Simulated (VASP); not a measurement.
The system is GaW2.

```
CELL_PARAMETERS angstrom
0.00000 2.89562 2.89562
2.89562 0.00000 2.89562
2.89562 2.89562 0.00000
ATOMIC_POSITIONS crystal
Ga 0.00000 0.00000 0.00000
W 0.25000 0.25000 0.25000
W 0.75000 0.75000 0.75000
```

| Property | Result |
| --- | --- |
| Program | VASP 6.6.1 |
| Task | relaxation of cell and atoms |
| Functional | PBE |
| Potentials or basis | VASP PAW PBE potentials, release 64 (Ga_d, W_sv) |
| Cutoff | 600 eV |
| k mesh | 6 × 6 × 6 |
| Occupations | gaussian, width 0.1 eV |
| Spin | no spin polarisation |

At the start: pressure 19.1 GPa; volume 16.19 Å³/atom.

Q: How do energy, volume and symmetry change on relaxing?

A: Over 4 steps the energy falls by 77.8 meV/atom and the volume is 17.60 Å³/atom (+8.8 %); space group Fm-3m (No. 225, to 0.1 Å) before and after.

The path:
```csv
step,energy change (eV),largest force (eV/Å),pressure (GPa),volume (Å³)
1,0.0000,0.0000,19.08,48.56
2,0.6765,0.0000,-23.28,63.40
3,-0.2325,0.0000,-1.02,53.07
4,-0.2334,0.0000,-0.09,52.81
```

Final structure:
```
Ga W
1.0
     0.00000    2.97788    2.97788
     2.97788    0.00000    2.97788
     2.97788    2.97788    0.00000
Ga W
1 2
Direct
  0.00000 0.00000 0.00000
  0.25000 0.25000 0.25000
  0.75000 0.75000 0.75000
```

Caveat: the highest band isn't always empty, so the run may have too few bands.

Timing: the PBE cell relaxation behind this (3 atoms in its input) took 57 s of wall time on one MPI rank of Intel Xeon 6975P-C (Granite Rapids). Command: `mpirun -np 1 vasp_std > vasp.out`. The host was shared with other jobs, which can slow a run.

Follow-up:

There is a warning in the output of the VASP run above:

```
Your highest band is occupied at some k-points! Unless you are
performing a calculation for an insulator or semiconductor, without
unoccupied bands, you have included TOO FEW BANDS!! Please increase
the parameter NBANDS in file INCAR to ensure that the highest band
is unoccupied at all k-points. It is always recommended to include
a few unoccupied bands to accelerate the convergence of
molecular-dynamics runs (even for insulators or semiconductors),
since the presence of unoccupied bands improves wavefunction
prediction and helps to suppress 'band-crossings'.
```

With 24 bands the highest one wasn't always empty. A run without an empty band can't tell whether further states should be occupied, and if they should, its results are off.

So the calculation was run again with this line in the INCAR, all else as before:

```
NBANDS = 34
```

The warning no longer appears.

|  | first run | second run |
| --- | --- | --- |
| relaxed volume per atom (Å³) | 17.60 | 17.60 |

Here the values hardly move, which could only be known by checking.

Both runs used VASP 6.6.1, the later one in a build with local bug fixes. The second took 72 s on one core of an Intel Xeon 6975P-C, on a shared host.
